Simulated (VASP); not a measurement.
# HfTeSe5 (P4/mmm) in VASP: notebook

Runs on HfTeSe5. Level: PBE. Tasks: relaxation of cell and atoms.

All numbers are computed with VASP 6.6.1; they aren't measurements. Logs are shortened: lines on timing, memory, paths and dates and some standing lists are left out, and cuts for length are marked.

**1. The crystal as given**

It takes space group P4/mmm (No. 123, tetragonal). The conventional cell has a = 4.092 Å, b = 4.092 Å, c = 11.374 Å, α = 90.00°, β = 90.00°, γ = 90.00°. Around Hf (site symmetry 4/mmm) lie 8 Se at 2.76 Å. Te (site symmetry 4/mmm) is surrounded by 4 Se at 2.89 Å. Se (site symmetry 2mm) has 2 Hf at 2.76 Å and 4 Se at 2.89 Å as nearest neighbours. Se (site symmetry 4/mmm) has 4 Te at 2.89 Å as nearest neighbours.

The cell was built by a generator and needn't be a form met in nature.

**2. Relaxation of cell and atoms, PBE**

Contents of INCAR:

```
SYSTEM = HfTeSe5
PREC = Accurate ; ENCUT = 520
EDIFF = 1E-6 ; ISMEAR = 0
SIGMA = 0.1 ; LREAL = .False.
LASPH = .True. ; NELM = 120
ALGO = Normal ; ISIF = 3
LWAVE = .False. ; LCHARG = .False.
GGA = PE ; IBRION = 2
NSW = 90 ; EDIFFG = -0.01
KPAR = 4
```

Contents of KPOINTS:

```
regular mesh
0
Gamma
  8 8 4
  0 0 0
```

Contents of POSCAR:

```
HfTeSe5
1.0
    4.0920000000      0.0000000000      0.0000000000
    0.0000000000      4.0920000000      0.0000000000
    0.0000000000      0.0000000000     11.3740000000
Hf Te Se
1 1 5
Direct
    0.0000000000      0.0000000000      0.5000000000
    0.5000000000      0.5000000000      0.0000000000
    0.0000000000      0.5000000000      0.3374362600
    0.0000000000      0.5000000000      0.6625637400
    0.5000000000      0.0000000000      0.3374362600
    0.5000000000      0.0000000000      0.6625637400
    0.0000000000      0.0000000000      0.0000000000
```

Potentials or basis: VASP PAW PBE potentials, release 64 (Hf_pv, Te, Se).

The run is started by

```
> cat potpaw_PBE.64/Hf_pv/POTCAR potpaw_PBE.64/Te/POTCAR potpaw_PBE.64/Se/POTCAR > POTCAR
> mpirun -np 4 vasp_std > vasp.out
```

OUTCAR:

```text
SYSTEM = HfTeSe5
   PREC = Accurate
   ENCUT = 520
   EDIFF = 1E-6
   ISMEAR = 0
   LREAL = .False.
   LASPH = .True.
   NELM = 120
   ISIF = 3
   GGA = PE
   IBRION = 2
   NSW = 90
   EDIFFG = -0.01

 ion  position               nearest neighbor table
   1  0.000  0.000  0.500-   3 2.76   4 2.76   5 2.76   6 2.76   3 2.76   4 2.76   5 2.76   6 2.76

   2  0.500  0.500  0.000-   7 2.89   7 2.89   7 2.89   7 2.89
   3  0.000  0.500  0.337-   1 2.76   1 2.76
   4  0.000  0.500  0.663-   1 2.76   1 2.76
   5  0.500  0.000  0.337-   1 2.76   1 2.76
   6  0.500  0.000  0.663-   1 2.76   1 2.76
   7  0.000  0.000  0.000-   2 2.89   2 2.89   2 2.89   2 2.89

  LATTYP: Found a simple tetragonal cell.
 ALAT       =     4.0920000000
 C/A-ratio  =     2.7795698925

  Lattice vectors:

 A1 = (   4.0920000000,   0.0000000000,   0.0000000000)
 A2 = (   0.0000000000,   4.0920000000,   0.0000000000)
 A3 = (   0.0000000000,   0.0000000000,  11.3740000000)

Analysis of symmetry for initial positions (statically):
=====================================================================
 Subroutine PRICEL returns:
 Original cell was already a primitive cell.

 Routine SETGRP: Setting up the symmetry group for a
 simple tetragonal supercell.

 Subroutine GETGRP returns: Found 16 space group operations
 (whereof 16 operations were pure point group operations)
 out of a pool of 16 trial point group operations.

The static configuration has the point symmetry D_4h.

Analysis of symmetry for dynamics (positions and initial velocities):
=====================================================================
 Subroutine PRICEL returns:
 Original cell was already a primitive cell.

 Routine SETGRP: Setting up the symmetry group for a
 simple tetragonal supercell.

 Subroutine GETGRP returns: Found 16 space group operations
 (whereof 16 operations were pure point group operations)
 out of a pool of 16 trial point group operations.

The dynamic configuration has the point symmetry D_4h.

 Subroutine INISYM returns: Found 16 space group operations
 (whereof 16 operations are pure point group operations),
 and found     1 'primitive' translations

----------------------------------------------------------------------------------------

                                     Primitive cell

  volume of cell :     190.4515

  direct lattice vectors                    reciprocal lattice vectors
     4.092000000  0.000000000  0.000000000     0.244379277  0.000000000  0.000000000
     0.000000000  4.092000000  0.000000000     0.000000000  0.244379277  0.000000000
     0.000000000  0.000000000 11.374000000     0.000000000  0.000000000  0.087919817

  length of vectors
     4.092000000  4.092000000 11.374000000     0.244379277  0.244379277  0.087919817

  position of ions in fractional coordinates (direct lattice)
     0.000000000  0.000000000  0.500000000
     0.500000000  0.500000000  0.000000000
     0.000000000  0.500000000  0.337436260
     0.000000000  0.500000000  0.662563740
     0.500000000  0.000000000  0.337436260
     0.500000000  0.000000000  0.662563740
     0.000000000  0.000000000  0.000000000

  ion indices of the primitive-cell ions
   primitive index   ion index
                 1           1
                 2           2
                 3           3
                 4           4
                 5           5
                 6           6
                 7           7

----------------------------------------------------------------------------------------

 KPOINTS: regular mesh

Automatic generation of k-mesh.
 Grid dimensions read from file:
 generate k-points for:    8    8    4

 Generating k-lattice:

  Cartesian coordinates                     Fractional coordinates (reciprocal lattice)
     0.030547410  0.000000000  0.000000000     0.125000000  0.000000000  0.000000000
     0.000000000  0.030547410  0.000000000     0.000000000  0.125000000  0.000000000
     0.000000000  0.000000000  0.021979954     0.000000000  0.000000000  0.250000000

  Length of vectors
     0.030547410  0.030547410  0.021979954

  Shift w.r.t. Gamma in fractional coordinates (k-lattice)
     0.000000000  0.000000000  0.000000000

 Subroutine IBZKPT returns following result:
 ===========================================

 Found     45 irreducible k-points:

 Following reciprocal coordinates:
            Coordinates               Weight
  0.000000  0.000000  0.000000      1.000000
  0.125000  0.000000  0.000000      4.000000
  0.250000  0.000000  0.000000      4.000000
  0.375000  0.000000  0.000000      4.000000
  0.500000  0.000000  0.000000      2.000000
  0.125000  0.125000  0.000000      4.000000
[... 16 lines left out ...]
  0.375000  0.125000  0.250000     16.000000
  0.500000  0.125000  0.250000      8.000000
 [... further k-points ...]
   k-points           NKPTS =     45   k-points in BZ     NKDIM =     45   number of bands    NBANDS=     27
   number of dos      NEDOS =    301   number of ions     NIONS =      7
   total plane-waves  NPLWV =  81000
   dimension x,y,z NGX =    30 NGY =   30 NGZ =   90
   dimension x,y,z NGXF=    60 NGYF=   60 NGZF=  180
   ions per type =               1   1   5
   NGX,Y,Z   is equivalent  to a cutoff of  12.19, 12.19, 13.15 a.u.
   NGXF,Y,Z  is equivalent  to a cutoff of  24.38, 24.38, 26.31 a.u.
 SYSTEM =  HfTeSe5
   PREC   = accura    normal or accurate (medium, high low for compatibility)
   ISTART =      0    job   : 0-new  1-cont  2-samecut
   ICHARG =      2    charge: 1-file 2-atom 10-const
   ISPIN  =      1    spin polarized calculation?
   LNONCOLLINEAR =      F non collinear calculations
   LSORBIT =      F    spin-orbit coupling
   LASPH  =      T    aspherical Exc in radial PAW
   ENCUT  =  520.0 eV  38.22 Ry    6.18 a.u.   7.61  7.61 21.15*2*pi/ulx,y,z
   NELM   =    120;   NELMIN=  2; NELMDL= -5     # of ELM steps
   EDIFF  = 0.1E-05   stopping-criterion for ELM
   LREAL  =      F    real-space projection
   EDIFFG = -.1E-01   stopping-criterion for IOM
   NSW    =     90    number of steps for IOM
   IBRION =      2    ionic relax: 0-MD 1-quasi-New 2-CG
   NFREE  =      1    steps in history (QN), initial steepest desc. (CG)
   ISIF   =      3    stress and relaxation
   ISYM   =      2    0-nonsym 1-usesym 2-fastsym
   POTIM  = 0.5000    time-step for ionic-motion
   TEBEG  =    0.0;   TEEND  =   0.0 temperature during run
   PSTRESS=    0.0 pullay stress
   NELECT =      46.0000    total number of electrons
   NUPDOWN=      -1.0000    fix difference up-down
   EMIN   =  10.00;   EMAX   =-10.00  energy-range for DOS
   EFERMI =   0.00;   METHOD = LEGACY
   ISMEAR =     0;   SIGMA  =   0.10  broadening in eV -4-tet -1-fermi 0-gaus
   EFERMI_NEDOS =   21; number of points for ismear=-14 and -15
   IALGO  =     38    algorithm
   IMIX   =      4    mixing-type and parameters
     AMIX     =   0.40;   BMIX     =  1.00
     AMIX_MAG =   1.60;   BMIX_MAG =  1.00
  volume/ion in A,a.u.               =      27.21       183.60
  Fermi-wavevector in a.u.,A,eV,Ry     =   1.019528  1.926629 14.142412  1.039438
  Thomas-Fermi vector in A             =   2.153047
   LORBIT       =      0    0 simple, 1 ext, 2 COOP (PROOUT), +10 PAW based schemes
   GGA     = PE    functional components
   LHFCALC =     F    Hartree Fock is set to
   AEXX    =    0.0000 exact exchange contribution
   IVDW    =     0    specifies the selected vdW correction
   LEPSILON=     F    determine dielectric tensor
   LRPA    =     F    only Hartree local field effects (RPA)
 conjugate gradient relaxation of ions
 non-spin polarized calculation
 Gauss-broadening in eV      SIGMA  =   0.10
  energy-cutoff  :      520.00
  volume of cell :      190.45
 maximum number of plane-waves:      5165
   NGX = 15   NGY = 15   NGZ = 43

--------------------------------------- Ionic step        1  -------------------------------------------

 number of electron      46.0000009 magnetization

 Free energy of the ion-electron system (eV)
  ---------------------------------------------------
  entropy T*S    EENTRO =        -0.02356699
  ext. energy  EPLUGINS =         0.00000000
  ---------------------------------------------------
  free energy    TOTEN  =       -32.75898725 eV

  energy without entropy =      -32.73542027  energy(sigma->0) =      -32.74720376

------------------------ aborting loop because EDIFF is reached ----------------------------------------

  FORCE on cell =-STRESS in cart. coord.  units (eV):
  Direction    XX          YY          ZZ          XY          YZ          ZX
  --------------------------------------------------------------------------------------
  -------------------------------------------------------------------------------------
  Total        0.3004063      0.3004063      1.1327220      0.0000000      0.0000000      0.0000000
  in kB        2.5271740      2.5271740      9.5290466      0.0000000      0.0000000      0.0000000
  external PRESSURE =       4.8611315 kB  Pullay stress =       0.0000000 kB
[... 104 lines left out ...]
  FREE ENERGIE OF THE ION-ELECTRON SYSTEM (eV)
  ---------------------------------------------------
  free  energy   TOTEN  =       -32.7636120557 eV

  energy  without entropy=      -32.7402703765  energy(sigma->0) =      -32.75194122

[... ionic steps 4 to 19 ...]

--------------------------------------- Ionic step       20  -------------------------------------------

 number of electron      46.0000008 magnetization

------------------------ aborting loop because EDIFF is reached ----------------------------------------
[... 77 lines left out ...]
--------------------------------------- Ionic step       22  -------------------------------------------

 number of electron      46.0000008 magnetization

 Free energy of the ion-electron system (eV)
  ---------------------------------------------------
  entropy T*S    EENTRO =        -0.02233905
  ext. energy  EPLUGINS =         0.00000000
  ---------------------------------------------------
  free energy    TOTEN  =       -32.77250984 eV

  energy without entropy =      -32.75017079  energy(sigma->0) =      -32.76134032

 E-fermi :   3.2244     XC(G=0):  -8.9061

 val. band max:        3.2185796099   @ k =   0.3750   0.1250   0.0000
 cond. band min:       3.2299912912   @ k =   0.3750   0.1250   0.2500
 fundamental gap:      0.0114116813
 Fermi energy:         3.2244062566

 k-point     1 :       0.0000    0.0000    0.0000
  band No.  band energies     occupation
      1     -28.5354      2.00000
      2     -28.5354      2.00000
      3     -28.5057      2.00000
      4     -11.8072      2.00000
      5     -11.2880      2.00000
      6     -10.6649      2.00000
[... 709 lines left out ...]
     26       3.7925      0.00000
     27       4.2980      0.00000

 [... further k-points ...]

------------------------ aborting loop because EDIFF is reached ----------------------------------------

  FORCE on cell =-STRESS in cart. coord.  units (eV):
  Direction    XX          YY          ZZ          XY          YZ          ZX
  --------------------------------------------------------------------------------------
  -------------------------------------------------------------------------------------
  Total       -0.0460496     -0.0460496     -0.0395657      0.0000000     -0.0000000     -0.0000000
  in kB       -0.3698455     -0.3698455     -0.3177709      0.0000000     -0.0000000     -0.0000000
  external PRESSURE =      -0.3524873 kB  Pullay stress =       0.0000000 kB
[... 22 lines left out ...]
  FREE ENERGIE OF THE ION-ELECTRON SYSTEM (eV)
  ---------------------------------------------------
  free  energy   TOTEN  =       -32.7725098429 eV

  energy  without entropy=      -32.7501707935  energy(sigma->0) =      -32.76134032

 reached required accuracy - stopping structural energy minimisation
```

Wall time 9.6 min (4 MPI ranks of Intel Xeon Platinum 8488C (Sapphire Rapids), shared host); peak memory 0.45 GiB.

Results:

| Quantity | Value |
| --- | --- |
| Free energy | -32.7725 eV |
| Relaxed volume | 28.50 Å³/atom |
| Relaxed cell | a = 4.092 Å, b = 4.092 Å, c = 11.914 Å, α = 90.00°, β = 90.00°, γ = 90.00° |
| Space group after relaxing (to 0.05 Å) | P4/mmm (No. 123) |
| Energy gained by relaxing | 1.9 meV/atom |
| Ionic steps | 22 |
| Pressure after relaxing | 0.0 GPa |
| Largest force after relaxing | 0.008 eV/Å |

Forces on the atoms (eV/Å):
```
Hf   0.000  0.000  0.000
Te   0.000  0.000  0.000
Se   0.000  0.000  0.008
Se   0.000  0.000 -0.008
Se   0.000  0.000  0.008
Se   0.000  0.000 -0.008
Se   0.000  0.000  0.000
```

The path:
```tsv
step	energy change (eV)	largest force (eV/Å)	pressure (GPa)	volume (Å³)
1	0.0000	0.0858	0.49	190.45
2	-0.0044	0.0495	-0.26	192.73
3	-0.0046	0.0239	-0.14	192.31
4	-0.0061	0.0379	-0.01	192.13
5	-0.0062	0.0437	0.04	192.06
6	-0.0066	0.0400	0.06	192.23
7	-0.0078	0.0277	0.09	192.73
8	-0.0096	0.0036	0.17	193.73
9	-0.0111	0.0466	0.35	195.73
10	-0.0113	0.0444	0.33	195.90
11	-0.0118	0.0372	0.28	196.40
12	-0.0126	0.0243	0.13	197.39
13	-0.0131	0.0020	-0.11	199.40
14	-0.0131	0.0030	-0.09	199.07
15	-0.0130	0.0136	0.02	198.23
16	-0.0131	0.0067	-0.01	198.72
17	-0.0131	0.0041	-0.05	198.95
18	-0.0132	0.0025	-0.05	199.03
19	-0.0134	0.0028	-0.04	199.26
20	-0.0135	0.0138	-0.02	199.73
21	-0.0135	0.0115	-0.03	199.64
22	-0.0135	0.0076	-0.04	199.49
```

Final structure:
```cif
data_structure
_symmetry_space_group_name_H-M 'P 1'
_symmetry_Int_Tables_number 1
_cell_length_a 4.0919
_cell_length_b 4.0919
_cell_length_c 11.9142
_cell_angle_alpha 90.000
_cell_angle_beta 90.000
_cell_angle_gamma 90.000
_cell_volume 199.49
loop_
_atom_site_label
_atom_site_type_symbol
_atom_site_fract_x
_atom_site_fract_y
_atom_site_fract_z
_atom_site_occupancy
Hf1 Hf 0.00000 0.00000 0.50000 1
Te1 Te 0.50000 0.50000 0.00000 1
Se1 Se 0.00000 0.50000 0.34340 1
Se2 Se 0.00000 0.50000 0.65660 1
Se3 Se 0.50000 0.00000 0.34340 1
Se4 Se 0.50000 0.00000 0.65660 1
Se5 Se 0.00000 0.00000 0.00000 1
```

Levels at points of the mesh, in eV from the Fermi level:
```tsv
k point	band 21	band 22	band 23	band 24	band 25	band 26
(0.00, 0.00, 0.00)	-0.01	0.74	0.74	0.97	1.50	1.56
(0.50, 0.00, 0.00)	-1.80	-1.72	-1.25	-1.10	-0.91	-0.86
(0.50, 0.50, 0.00)	-0.73	0.42	0.50	1.94	2.64	3.08
(0.00, 0.00, 0.50)	-0.01	0.75	0.75	0.99	1.50	1.56
(0.50, 0.00, 0.50)	-1.74	-1.69	-1.65	-1.15	-0.86	-0.86
(0.50, 0.50, 0.50)	-0.78	0.42	0.58	1.95	2.64	3.08
```

Caveat: the bands computed are all filled at some k points, so no gap is given; this functional lacks dispersion, which binds the layers, so the pressure and a relaxed spacing across them are unreliable.

**3. Relaxation of cell and atoms, PBE**

This run uses another cell than the first one, of 28.50 Å³/atom, 1.047 times its volume.

Contents of INCAR:

```
SYSTEM = HfTeSe5
PREC = Accurate ; ENCUT = 520
EDIFF = 1E-7 ; ISMEAR = 0
SIGMA = 0.1 ; LREAL = .False.
LASPH = .True. ; NELM = 120
ALGO = Normal ; ISIF = 3
LWAVE = .False. ; LCHARG = .False.
GGA = PE ; IBRION = 2
NSW = 60 ; EDIFFG = -0.005
POTIM = 0.3 ; KPAR = 4
```

KPOINTS is that of step 2.

Contents of POSCAR:

```
HfTeSe5                                 
1.0
    4.0919074426      0.0000000000      0.0000000000
    0.0000000000      4.0919074426      0.0000000000
    0.0000000000      0.0000000000     11.9141774866
  Hf              Te              Se            
     1     1     5
Direct
     0.0000000000000000    0.0000000000000000    0.5000000000000000
     0.5000000000000000    0.5000000000000000    0.0000000000000000
     0.0000000000000000    0.5000000000000000    0.3434022176519277
     0.0000000000000000    0.5000000000000000    0.6565977823480722
     0.5000000000000000    0.0000000000000000    0.3434022176519277
     0.5000000000000000    0.0000000000000000    0.6565977823480722
     0.0000000000000000    0.0000000000000000    0.0000000000000000
```

Potentials or basis: VASP PAW PBE potentials, release 64 (Hf_pv, Te, Se).

The run is started by

```
> cat potpaw_PBE.64/Hf_pv/POTCAR potpaw_PBE.64/Te/POTCAR potpaw_PBE.64/Se/POTCAR > POTCAR
> mpirun -np 4 vasp_std > vasp.out
```

Run time: 75 s. Hardware: 4 MPI ranks of Intel Xeon Platinum 8488C (Sapphire Rapids), shared host; peak memory 0.44 GiB.

It converged, with:

| Item | Value |
| --- | --- |
| Free energy | -32.7731 eV |
| Relaxed volume | 28.49 Å³/atom |
| Relaxed cell | a = 4.091 Å, b = 4.091 Å, c = 11.913 Å, α = 90.00°, β = 90.00°, γ = 90.00° |
| Space group after relaxing (to 0.05 Å) | P4/mmm (No. 123) |
| Energy gained by relaxing | 0.0 meV/atom |
| Ionic steps | 2 |
| Pressure after relaxing | 0.0 GPa |
| Largest force after relaxing | 0.004 eV/Å |

Forces on the atoms (eV/Å):
```
Hf   0.000  0.000  0.000
Te   0.000  0.000  0.000
Se   0.000  0.000  0.004
Se   0.000  0.000 -0.004
Se   0.000  0.000  0.004
Se   0.000  0.000 -0.004
Se   0.000  0.000  0.000
```

Final structure:
```cif
data_structure
_symmetry_space_group_name_H-M 'P 1'
_symmetry_Int_Tables_number 1
_cell_length_a 4.0912
_cell_length_b 4.0912
_cell_length_c 11.9133
_cell_angle_alpha 90.000
_cell_angle_beta 90.000
_cell_angle_gamma 90.000
_cell_volume 199.40
loop_
_atom_site_label
_atom_site_type_symbol
_atom_site_fract_x
_atom_site_fract_y
_atom_site_fract_z
_atom_site_occupancy
Hf1 Hf 0.00000 0.00000 0.50000 1
Te1 Te 0.50000 0.50000 0.00000 1
Se1 Se 0.00000 0.50000 0.34342 1
Se2 Se 0.00000 0.50000 0.65658 1
Se3 Se 0.50000 0.00000 0.34342 1
Se4 Se 0.50000 0.00000 0.65658 1
Se5 Se 0.00000 0.00000 0.00000 1
```

Levels at points of the mesh, in eV from the Fermi level:
```tsv
k point	band 19	band 20	band 21	band 22	band 23	band 24	band 25	band 26	band 27
(0.00, 0.00, 0.00)	-2.49	-0.10	-0.01	0.74	0.74	0.97	1.50	1.56	1.56
(0.50, 0.00, 0.00)	-1.97	-1.90	-1.81	-1.72	-1.25	-1.10	-0.91	-0.86	-0.82
(0.50, 0.50, 0.00)	-2.49	-1.28	-0.73	0.42	0.50	1.94	2.64	3.08	3.21
(0.00, 0.00, 0.50)	-2.70	-0.05	-0.01	0.75	0.75	1.00	1.50	1.56	1.56
(0.50, 0.00, 0.50)	-1.91	-1.81	-1.74	-1.69	-1.65	-1.15	-0.86	-0.86	-0.81
(0.50, 0.50, 0.50)	-2.47	-1.30	-0.78	0.42	0.58	1.95	2.64	3.08	3.21
```

Caveat: the bands computed are all filled at some k points, so no gap is given; this functional lacks dispersion, which binds the layers, so the pressure and a relaxed spacing across them are unreliable. Spin-orbit coupling is left out, which matters for the levels of Hf, Te.

Refining the calculation:

The output of the VASP runs behind these results holds a warning:

```
Your highest band is occupied at some k-points! Unless you are
performing a calculation for an insulator or semiconductor, without
unoccupied bands, you have included TOO FEW BANDS!! Please increase
the parameter NBANDS in file INCAR to ensure that the highest band
is unoccupied at all k-points. It is always recommended to include
a few unoccupied bands to accelerate the convergence of
molecular-dynamics runs (even for insulators or semiconductors),
since the presence of unoccupied bands improves wavefunction
prediction and helps to suppress 'band-crossings'.
```

With so few bands the highest one wasn't always empty. A run without an empty band can't tell whether further states should be occupied, and if they should, its results are off.

The runs in the next table were repeated with the change shown and all else as before. The warning no longer appears.

| run | change | quantity | first run | second run |
| --- | --- | --- | --- | --- |
| HfTeSe5, PBE, 8×8×4 mesh, input cell of 27.21 Å³ per atom | NBANDS default → 38 | relaxed volume per atom (Å³) | 28.50 | 28.62 |
| HfTeSe5, PBE, 8×8×4 mesh, input cell of 28.50 Å³ per atom | NBANDS default → 38 | relaxed volume per atom (Å³) | 28.49 | 28.49 |

The values in the table hardly move, which could only be known by checking.

All runs used VASP 6.6.1, the later ones in a build with local bug fixes. The second runs took 220 s to 27 min each on one core of an Intel Xeon, on a shared host.
